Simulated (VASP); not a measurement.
Set up this calculation in VASP 6.6.1, as the native input.

```
Task                            : G0W0 quasiparticle levels
Functional                      : PBEsol
Potentials or basis             : VASP PAW PBE potentials, release 64 (Ga_d_GW, As_GW)
Cutoff                          : 500 eV
k mesh                          : 4 × 4 × 4
Occupations                     : gaussian, width 0.01 eV
Spin                            : no spin polarisation
Dipole correction               : no
GW scheme                       : G0W0
GW iterations                   : 1
Cutoff of the response function : 80
Frequency points                : 48
Empty bands                     : 44
Further INCAR settings          : ALGO = EVGW0; EDIFF = 1e-08; NBANDS = 53
```

The system is GaAs.

```
Ga As
1.0
     0.00000    2.82685    2.82685
     2.82685    0.00000    2.82685
     2.82685    2.82685    0.00000
Ga As
1 1
Direct
  0.00000 0.00000 0.00000
  0.25000 0.25000 0.25000
```

One way to write it, as run:

POSCAR

```
GaAs
1.0
    0.0000000000      2.8268500000      2.8268500000
    2.8268500000      0.0000000000      2.8268500000
    2.8268500000      2.8268500000      0.0000000000
Ga As
1 1
Direct
    0.0000000000      0.0000000000      0.0000000000
    0.2500000000      0.2500000000      0.2500000000
```

INCAR.step1

```
SYSTEM = GaAs
  PREC = Accurate
  ENCUT = 500
  EDIFF = 1E-8
  ISMEAR = 0
  SIGMA = 0.01
  LREAL = .False.
  LASPH = .True.
  NELM = 100
  ALGO = Normal
  LWAVE = .True.
  LCHARG = .False.
  GGA = PS
```

INCAR.step2

```
SYSTEM = GaAs
  PREC = Accurate
  ENCUT = 500
  EDIFF = 1E-8
  ISMEAR = 0
  SIGMA = 0.01
  LREAL = .False.
  LASPH = .True.
  NELM = 1
  ALGO = Exact
  LWAVE = .True.
  LCHARG = .False.
  GGA = PS
  NBANDS = 53
  LOPTICS = .True.
  ISTART = 1
```

INCAR.step3

```
SYSTEM = GaAs
  PREC = Accurate
  ENCUT = 500
  EDIFF = 1E-8
  ISMEAR = 0
  SIGMA = 0.01
  LREAL = .False.
  LASPH = .True.
  ALGO = EVGW0
  LWAVE = .False.
  LCHARG = .False.
  GGA = PS
  NELMGW = 1
  NBANDS = 53
  ENCUTGW = 80.0
  NOMEGA = 48
  PRECFOCK = Fast
  ISTART = 1
  NBANDSGW = 17
```

KPOINTS

```
regular mesh
0
Gamma
  4 4 4
  0 0 0
```

Potentials or basis: VASP PAW PBE potentials, release 64 (Ga_d_GW, As_GW).

Command:

```console
$ cat potpaw_PBE.64/Ga_d_GW/POTCAR potpaw_PBE.64/As_GW/POTCAR > POTCAR
$ cp INCAR.step1 INCAR
$ mpirun -np 1 vasp_std > vasp.out
$ cp INCAR.step2 INCAR
$ mpirun -np 1 vasp_std > vasp.out
$ cp INCAR.step3 INCAR
$ mpirun -np 1 vasp_std > vasp.out
```

It gave:

```yaml
Quasiparticle_gap: 1.39 eV
Least_direct_quasiparticle_gap: 1.39 eV
Band_gap_of_the_starting_levels_on_the_mesh: 0.43 eV
Least_direct_gap_of_the_starting_levels_on_the_mesh: 0.43 eV
```

Caveat: the k points lie up to 0.48 Å⁻¹ apart; screening cutoff and mesh are small and nothing is extrapolated, so the quasiparticle values aren't converged.

Wall time 3.6 min on 1 thread of Intel Xeon 8259CL, with other jobs on the host, peak memory 0.43 GiB.

A closer look at the VASP input:

There is a warning in the output of the VASP run above:

```
Automatic setting of frequency mesh for GW failed. Frequency mesh
properly not suitable for determining QP energies. Consider
increasing number of kpoints.
```

The frequency grid, with NOMEGA = 48 and OMEGAMAX left to VASP, is too coarse for a Kohn–Sham gap of 0.43 eV. The warning speaks of k-points, but it appears when OMEGAMAX/NOMEGA is more than about half the Kohn–Sham gap, and a denser frequency grid ends it on the same k mesh.

So the calculation was run again with these lines in the INCAR, and nothing else changed:

```
NOMEGA = 160
OMEGAMAX = 30
```

The warning no longer appears. A third run, with NOMEGA = 256, tests whether that is enough.

|  | first run | second run | third run |
| --- | --- | --- | --- |
| quasiparticle gap (eV) | 1.39 | 1.38 | 1.37 |

Here the coarse grid did little harm: the three gaps lie within 0.02 eV. That could only be known by checking. The k mesh, the bands and the response cutoff are unchanged, so this says nothing about their convergence.

All runs used VASP 6.6.1, the later ones in a build with local bug fixes that don't change this comparison. The second took 63 s on one core of an Intel Xeon 6975P-C, on a shared host.
